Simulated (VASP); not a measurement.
PbS: G0W0 quasiparticle levels with PBE

PbS:

```xyz
2
Lattice="0.0000 3.3010 3.3010 3.3010 0.0000 3.3010 3.3010 3.3010 0.0000" Properties=species:S:1:pos:R:3 pbc="T T T"
Pb    0.0000    0.0000    0.0000
S     1.6505    1.6505    1.6505
```

- Program: VASP 6.6.1
- Task: G0W0 quasiparticle levels
- Functional: PBE
- Potentials or basis: VASP PAW PBE potentials, release 64 (Pb_d_GW, S_GW)
- Cutoff: 500 eV
- k mesh: 2 × 2 × 2
- Occupations: gaussian, width 0.01 eV
- Spin: no spin polarisation
- Dipole correction: no
- GW scheme: G0W0
- GW iterations: 1
- Cutoff of the response function: 60
- Frequency points: 48
- Empty bands: 95
- Further INCAR settings: ALGO = EVGW0; EDIFF = 1e-08; NBANDS = 106

```json
{
 "Band gap on the k mesh, mean-field level": "1.30 eV, direct",
 "Quasiparticle gap": "2.69 eV",
 "Least direct quasiparticle gap": "2.69 eV"
}
```

Mean-field levels at points of the mesh, in eV from the valence-band top:
```tsv
k point	band 7	band 8	band 9	band 10	band 11	band 12	band 13	band 14	band 15
(0.00, 0.00, 0.00)	-12.15	-5.48	-1.25	-1.25	-1.25	2.97	2.97	2.97	5.75
(0.50, 0.00, 0.00)	-11.42	-7.24	-1.76	-1.76	-1.45	3.68	3.68	4.08	7.53
(0.50, 0.50, 0.00)	-11.13	-7.64	-2.45	-2.45	0.00	1.30	5.57	5.57	6.40
```

It took 78 s on 1 thread of Intel Xeon 6975P-C, on a shared host, peak memory 0.66 GiB.

Caveat: the k points lie up to 0.82 Å⁻¹ apart; screening cutoff and mesh are small and nothing is extrapolated, so the quasiparticle values aren't converged; spin-orbit coupling is left out, which moves the levels of the heavy elements. A k mesh can miss the band edges.

Checking the settings:

The output of the VASP run above holds a warning:

```
Automatic setting of frequency mesh for GW failed. Frequency mesh
properly not suitable for determining QP energies. Consider
increasing number of kpoints.
```

The frequency grid, with NOMEGA = 48 and OMEGAMAX left to VASP, is too coarse for a Kohn–Sham gap of 1.30 eV. The warning speaks of k-points, but it appears when OMEGAMAX/NOMEGA is more than about half the Kohn–Sham gap, and a denser frequency grid ends it on the same k mesh.

So the calculation was run again with these lines in the INCAR, and nothing else changed:

```
NOMEGA = 96
OMEGAMAX = 30
```

The warning no longer appears. A third run, with NOMEGA = 192, tests whether that is enough.

|  | first run | second run | third run |
| --- | --- | --- | --- |
| quasiparticle gap (eV) | 2.69 | 1.83 | 1.81 |

The coarse grid made the gap 0.86 eV wider than the second run's. Refining further moves it by only 0.02 eV, so about 1.81 eV is the value to keep from these settings. The k mesh, the bands and the response cutoff are unchanged, so this says nothing about their convergence.

All runs used VASP 6.6.1, the later ones in a build with local bug fixes that don't change this comparison. The second took 44 s on one core of an Intel Xeon 6975P-C, on a shared host.

The run was launched with:

```sh
cat potpaw_PBE.64/Pb_d_GW/POTCAR potpaw_PBE.64/S_GW/POTCAR > POTCAR
cp INCAR.step1 INCAR
mpirun -np 1 vasp_std > vasp.out
cp INCAR.step2 INCAR
mpirun -np 1 vasp_std > vasp.out
cp INCAR.step3 INCAR
mpirun -np 1 vasp_std > vasp.out
```
